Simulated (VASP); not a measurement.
# AlB3P4 (P1) in VASP: relaxation of cell and atoms with PBE

Aim: the relaxation of cell and atoms of AlB3P4 with PBE.

All numbers are computed with VASP 6.6.1; they aren't measurements. Logs are shortened: lines on timing, memory, paths and dates and some standing lists are left out, and cuts for length are marked.

## (1) The crystal as given

The typed cell holds 8 atoms: a = 3.285 Å, b = 3.362 Å, c = 9.888 Å, α = 89.83°, β = 90.21°, γ = 90.76°.

The cell was built by a generator and needn't be a form met in nature.

## (2) Relaxation of cell and atoms, PBE

Contents of INCAR:

```
PREC = Normal
ENCUT = 520
EDIFF = 1E-5
ISMEAR = 0
SIGMA = 0.15
LREAL = Auto
LASPH = T
NELM = 80
ALGO = Fast
ISIF = 3
LWAVE = F
LCHARG = F
GGA = PE
IBRION = 2
NSW = 110
EDIFFG = -0.03
ISYM = 0
KPAR = 2
```

Contents of KPOINTS:

```
regular mesh
0
Gamma
  7 7 3
```

Contents of POSCAR:

```
AlB3P4
1.0
    3.2845941000     -0.0221471700     -0.0061113700
   -0.0221471700      3.3622084900      0.0048742200
   -0.0179733300      0.0143349300      9.8879052100
Al B P
1 3 4
Direct
    0.0371204000      0.0003295300      0.9962365600
    0.5183009100      0.5025694800      0.7171053500
    0.9563965700      0.9657052300      0.5029876400
    0.4826972100      0.5141651400      0.2890723600
    0.9552356700      0.4719326300      0.6187889500
    0.5025805300      0.9701248100      0.3941742000
    0.9813678600      0.4356929800      0.1577861600
    0.5138066100      0.9749528800      0.8307331800
```

Potentials or basis: VASP PAW PBE potentials, release 64 (Al, B, P).

Command:

```
$ cat potpaw_PBE.64/Al/POTCAR potpaw_PBE.64/B/POTCAR potpaw_PBE.64/P/POTCAR > POTCAR
$ mpirun -np 2 vasp_std > vasp.out
```

OUTCAR:

```text
PREC = Normal
   ENCUT = 520
   EDIFF = 1E-5
   ISMEAR = 0
   LREAL = Auto
   LASPH = T
   NELM = 80
   ISIF = 3
   GGA = PE
   IBRION = 2
   NSW = 110
   EDIFFG = -0.03
   ISYM = 0

 ion  position               nearest neighbor table
   1  0.037  0.000  0.996-   7 2.18   8 2.27   8 2.37   7 2.48
   2  0.518  0.503  0.717-   5 1.74   8 1.95   5 2.09   8 2.10
   3  0.956  0.966  0.503-   6 1.84   5 2.01   5 2.05   6 2.10
   4  0.483  0.514  0.289-   6 1.85   6 2.10   7 2.11   7 2.11
   5  0.955  0.472  0.619-   2 1.74   3 2.01   3 2.05   2 2.09
   6  0.503  0.970  0.394-   3 1.84   4 1.85   3 2.10   4 2.10
   7  0.981  0.436  0.158-   4 2.11   4 2.11   1 2.18   1 2.48
   8  0.514  0.975  0.831-   2 1.95   2 2.10   1 2.27   1 2.37

IMPORTANT INFORMATION: All symmetrisations will be switched off!
NOSYMM: (Re-)initialisation of all symmetry stuff for point group C_1.

----------------------------------------------------------------------------------------

                                     Primitive cell

  volume of cell :     109.1915

  direct lattice vectors                    reciprocal lattice vectors
     3.284594100 -0.022147170 -0.006111370     0.304466163  0.002004748  0.000550524
    -0.022147170  3.362208490  0.004874220     0.002004748  0.297437380 -0.000427564
    -0.017973330  0.014334930  9.887905210     0.000187192 -0.000145382  0.101134207

  length of vectors
     3.284674451  3.362284965  9.887931936     0.304473261  0.297444443  0.101134484

  position of ions in fractional coordinates (direct lattice)
     0.037120400  0.000329530  0.996236560
     0.518300910  0.502569480  0.717105350
     0.956396570  0.965705230  0.502987640
     0.482697210  0.514165140  0.289072360
     0.955235670  0.471932630  0.618788950
     0.502580530  0.970124810  0.394174200
     0.981367860  0.435692980  0.157786160
     0.513806610  0.974952880  0.830733180

  ion indices of the primitive-cell ions
   primitive index   ion index
                 1           1
                 2           2
                 3           3
                 4           4
                 5           5
                 6           6
                 7           7
                 8           8

----------------------------------------------------------------------------------------

 KPOINTS: regular mesh

Automatic generation of k-mesh.
 Grid dimensions read from file:
 generate k-points for:    7    7    3

 Generating k-lattice:

  Cartesian coordinates                     Fractional coordinates (reciprocal lattice)
     0.043495166  0.000286393  0.000078646     0.142857143  0.000000000  0.000000000
     0.000286393  0.042491054 -0.000061081     0.000000000  0.142857143  0.000000000
     0.000062397 -0.000048461  0.033711402    -0.000000000  0.000000000  0.333333333

  Length of vectors
     0.043496180  0.042492063  0.033711495

  Shift w.r.t. Gamma in fractional coordinates (k-lattice)
     0.000000000  0.000000000  0.000000000

 Subroutine IBZKPT returns following result:
 ===========================================

 Found     74 irreducible k-points:

 Following reciprocal coordinates:
            Coordinates               Weight
  0.000000  0.000000  0.000000      1.000000
  0.142857  0.000000 -0.000000      2.000000
  0.285714  0.000000  0.000000      2.000000
  0.428571 -0.000000  0.000000      2.000000
  0.000000  0.142857  0.000000      2.000000
  0.142857  0.142857  0.000000      2.000000
[... 16 lines left out ...]
 -0.428571  0.428571 -0.000000      2.000000
 -0.285714  0.428571  0.000000      2.000000
 [... further k-points ...]
   k-points           NKPTS =     74   k-points in BZ     NKDIM =     74   number of bands    NBANDS=     21
   number of dos      NEDOS =    301   number of ions     NIONS =      8
   total plane-waves  NPLWV =  20160
   dimension x,y,z NGX =    18 NGY =   20 NGZ =   56
   dimension x,y,z NGXF=    36 NGYF=   40 NGZF=  112
   ions per type =               1   3   4
   NGX,Y,Z   is equivalent  to a cutoff of   9.11,  9.89,  9.42 a.u.
   NGXF,Y,Z  is equivalent  to a cutoff of  18.22, 19.78, 18.83 a.u.
 SYSTEM =  unknown system
   PREC   = normal    normal or accurate (medium, high low for compatibility)
   ISTART =      0    job   : 0-new  1-cont  2-samecut
   ICHARG =      2    charge: 1-file 2-atom 10-const
   ISPIN  =      1    spin polarized calculation?
   LNONCOLLINEAR =      F non collinear calculations
   LSORBIT =      F    spin-orbit coupling
   LASPH  =      T    aspherical Exc in radial PAW
   ENCUT  =  520.0 eV  38.22 Ry    6.18 a.u.   6.11  6.25 18.39*2*pi/ulx,y,z
   NELM   =     80;   NELMIN=  2; NELMDL= -5     # of ELM steps
   EDIFF  = 0.1E-04   stopping-criterion for ELM
   LREAL  =      T    real-space projection
   EDIFFG = -.3E-01   stopping-criterion for IOM
   NSW    =    110    number of steps for IOM
   IBRION =      2    ionic relax: 0-MD 1-quasi-New 2-CG
   NFREE  =      1    steps in history (QN), initial steepest desc. (CG)
   ISIF   =      3    stress and relaxation
   ISYM   =      0    0-nonsym 1-usesym 2-fastsym
   POTIM  = 0.5000    time-step for ionic-motion
   TEBEG  =    0.0;   TEEND  =   0.0 temperature during run
   PSTRESS=    0.0 pullay stress
   NELECT =      32.0000    total number of electrons
   NUPDOWN=      -1.0000    fix difference up-down
   EMIN   =  10.00;   EMAX   =-10.00  energy-range for DOS
   EFERMI =   0.00;   METHOD = LEGACY
   ISMEAR =     0;   SIGMA  =   0.15  broadening in eV -4-tet -1-fermi 0-gaus
   EFERMI_NEDOS =   21; number of points for ismear=-14 and -15
   IALGO  =     68    algorithm
   IMIX   =      4    mixing-type and parameters
     AMIX     =   0.40;   BMIX     =  1.00
     AMIX_MAG =   1.60;   BMIX_MAG =  1.00
  volume/ion in A,a.u.               =      13.65        92.11
  Fermi-wavevector in a.u.,A,eV,Ry     =   1.087415  2.054916 16.088488  1.182471
  Thomas-Fermi vector in A             =   2.223573
   LORBIT       =      0    0 simple, 1 ext, 2 COOP (PROOUT), +10 PAW based schemes
   GGA     = PE    functional components
   LHFCALC =     F    Hartree Fock is set to
   AEXX    =    0.0000 exact exchange contribution
   IVDW    =     0    specifies the selected vdW correction
   LEPSILON=     F    determine dielectric tensor
   LRPA    =     F    only Hartree local field effects (RPA)
 conjugate gradient relaxation of ions
 non-spin polarized calculation
 RMM-DIIS sequential band-by-band and
 Gauss-broadening in eV      SIGMA  =   0.15
  energy-cutoff  :      520.00
  volume of cell :      109.19
 maximum number of plane-waves:      2964
   NGX = 13   NGY = 13   NGZ = 37

--------------------------------------- Ionic step        1  -------------------------------------------

 number of electron      32.0000000 magnetization

 Free energy of the ion-electron system (eV)
  ---------------------------------------------------
  ext. energy  EPLUGINS =         0.00000000
  ---------------------------------------------------
  free energy    TOTEN  =       -46.20004581 eV

  energy without entropy =      -46.19527879  energy(sigma->0) =      -46.19766230

------------------------ aborting loop because EDIFF is reached ----------------------------------------

  FORCE on cell =-STRESS in cart. coord.  units (eV):
  Direction    XX          YY          ZZ          XY          YZ          ZX
  --------------------------------------------------------------------------------------
  -------------------------------------------------------------------------------------
  Total        6.6442071     -0.1388100      2.4155958     -0.0894659      3.1143368     -2.1559853
  in kB       97.4910524     -2.0367714     35.4442557     -1.3127409     45.6969456    -31.6349678
  external PRESSURE =      43.6328456 kB  Pullay stress =       0.0000000 kB
[... 107 lines left out ...]
  FREE ENERGIE OF THE ION-ELECTRON SYSTEM (eV)
  ---------------------------------------------------
  free  energy   TOTEN  =       -47.4577141981 eV

  energy  without entropy=      -47.4546989553  energy(sigma->0) =      -47.45620658

[... ionic steps 4 to 16 ...]

--------------------------------------- Ionic step       17  -------------------------------------------

 number of electron      32.0000000 magnetization

------------------------ aborting loop because EDIFF is reached ----------------------------------------

  FORCE on cell =-STRESS in cart. coord.  units (eV):
  Direction    XX          YY          ZZ          XY          YZ          ZX
  --------------------------------------------------------------------------------------
  -------------------------------------------------------------------------------------
  Total       -0.0123965      0.1483918      0.0835146      0.0318926      0.0535720     -0.0425610
  in kB       -0.1807727      2.1639257      1.2178526      0.4650747      0.7812150     -0.6206467
  external PRESSURE =       1.0670018 kB  Pullay stress =       0.0000000 kB
[... 69 lines left out ...]
  energy  without entropy=      -47.7609004390  energy(sigma->0) =      -47.76105707

--------------------------------------- Ionic step       19  -------------------------------------------

 number of electron      32.0000000 magnetization

 Free energy of the ion-electron system (eV)
  ---------------------------------------------------
  ext. energy  EPLUGINS =         0.00000000
  ---------------------------------------------------
  free energy    TOTEN  =       -47.76154774 eV

  energy without entropy =      -47.76123813  energy(sigma->0) =      -47.76139294

 E-fermi :   7.5102     XC(G=0): -10.3835

 val. band max:        7.2768455822   @ k =   0.0000   0.0000   0.0000
 cond. band min:       7.7652730905   @ k =   0.4286   0.4286   0.0000
 fundamental gap:      0.4884275084
 Fermi energy:         7.5101757893

 k-point     1 :       0.0000    0.0000    0.0000
  band No.  band energies     occupation
      1      -7.9298      2.00000
      2      -6.7892      2.00000
      3      -5.8810      2.00000
      4      -3.6193      2.00000
      5      -1.1497      2.00000
      6       2.6968      2.00000
[... 550 lines left out ...]
      5      -0.9998      2.00000
      6      -0.7883      2.00000
[... 13 lines left out ...]
     20      10.3468      0.00000
     21      10.4474      0.00000

 [... further k-points ...]

------------------------ aborting loop because EDIFF is reached ----------------------------------------

  FORCE on cell =-STRESS in cart. coord.  units (eV):
  Direction    XX          YY          ZZ          XY          YZ          ZX
  --------------------------------------------------------------------------------------
  -------------------------------------------------------------------------------------
  Total        0.0147228     -0.0442349     -0.0217440      0.0035409     -0.0034419      0.0298158
  in kB        0.2144825     -0.6444142     -0.3167666      0.0515843     -0.0501419      0.4343559
  external PRESSURE =      -0.2488995 kB  Pullay stress =       0.0000000 kB
[... 23 lines left out ...]
  FREE ENERGIE OF THE ION-ELECTRON SYSTEM (eV)
  ---------------------------------------------------
  free  energy   TOTEN  =       -47.7615477450 eV

  energy  without entropy=      -47.7612381311  energy(sigma->0) =      -47.76139294

 reached required accuracy - stopping structural energy minimisation
```

Wall time 2.7 min (2 MPI ranks of Intel Xeon 6975P-C (Granite Rapids), shared host); peak memory 0.21 GiB.

What came out:

```
Free energy                            : -47.7615 eV
Relaxed volume                         : 13.75 Å³/atom
Relaxed cell                           : a = 3.344 Å, b = 3.345 Å, c = 9.832 Å, α = 90.00°, β = 90.06°, γ = 90.02°
Space group after relaxing (to 0.05 Å) : P-4m2 (No. 115)
Energy gained by relaxing              : 195.2 meV/atom
Ionic steps                            : 19
Pressure after relaxing                : 0.0 GPa
Largest force after relaxing           : 0.029 eV/Å
Band gap on the k mesh                 : 0.49 eV, indirect (least direct gap 0.59 eV)
```

Forces on the atoms (eV/Å):
```
Al   0.008  0.009 -0.001
B   -0.002  0.003 -0.003
B   -0.005 -0.018  0.012
B    0.016  0.011 -0.012
P   -0.022 -0.016 -0.009
P    0.003  0.007 -0.018
P    0.017 -0.007  0.015
P   -0.015  0.011  0.016
```

The path:
```csv
step,energy change (eV),largest force (eV/Å),pressure (GPa),volume (Å³)
1,0.0000,5.1474,4.36,109.19
2,-0.6279,2.7923,-4.06,115.07
3,-1.2577,1.0795,-2.85,112.24
4,-1.4650,0.6989,0.84,109.06
5,-1.4662,0.7692,1.18,108.81
6,-1.5261,0.3048,0.31,109.58
7,-1.5282,0.3153,0.15,109.74
8,-1.5434,0.2128,-0.28,110.12
9,-1.5440,0.2491,-0.36,110.21
10,-1.5517,0.1357,0.05,109.89
11,-1.5525,0.1514,0.23,109.75
12,-1.5558,0.1194,0.00,109.97
13,-1.5564,0.1333,-0.16,110.10
14,-1.5590,0.0964,-0.14,110.08
15,-1.5599,0.1022,-0.12,110.06
16,-1.5600,0.1063,-0.12,110.05
17,-1.5612,0.0434,0.11,109.87
18,-1.5612,0.0452,0.11,109.87
19,-1.5615,0.0286,-0.02,109.98
```

Final structure:
```
CELL_PARAMETERS angstrom
3.34397 -0.00032 -0.00137
-0.00082 3.34503 -0.00005
-0.00560 -0.00049 9.83214
ATOMIC_POSITIONS crystal
Al 0.99562 0.97830 0.00077
B 0.49421 0.47963 0.72810
B 0.99290 0.98088 0.50090
B 0.49154 0.47865 0.27370
P 0.99362 0.48101 0.61445
P 0.49236 0.97913 0.38747
P 0.99157 0.47861 0.16162
P 0.49569 0.97925 0.83988
```

Caveat: an odd mesh through Γ misses points on the zone boundary, where band edges often lie.

A closer look at the VASP input:

There is a warning in the output of the VASP run above:

```
You have a (more or less) 'small supercell' and for smaller cells
it is recommended to use the reciprocal-space projection scheme!
The real-space optimization is not efficient for small cells and it
is also less accurate ...
Therefore, set LREAL=.FALSE. in the INCAR file.
```

LREAL = Auto evaluates the projectors on a real-space grid. That approximation is meant to save time in large cells, and LREAL = .FALSE. avoids its error.

The run was repeated with this line in the INCAR, all else as before:

```
LREAL = .FALSE.
```

The warning no longer appears.

|  | first run | second run |
| --- | --- | --- |
| energy per atom, σ → 0 (eV) | -5.9702 | -5.9700 |
| relaxed volume per atom (Å³) | 13.75 | 13.75 |
| relaxed length of the first cell vector (Å) | 3.344 | 3.344 |
| relaxed length of the second cell vector (Å) | 3.345 | 3.345 |
| relaxed length of the third cell vector (Å) | 9.832 | 9.832 |
| gap on the k mesh (eV) | 0.49 | 0.49 |

Here the values hardly move, which could only be known by checking.

Both runs used VASP 6.6.1, the later one in a build with local bug fixes. The second took 259 s on one core of an Intel Xeon 6975P-C, on a shared host.
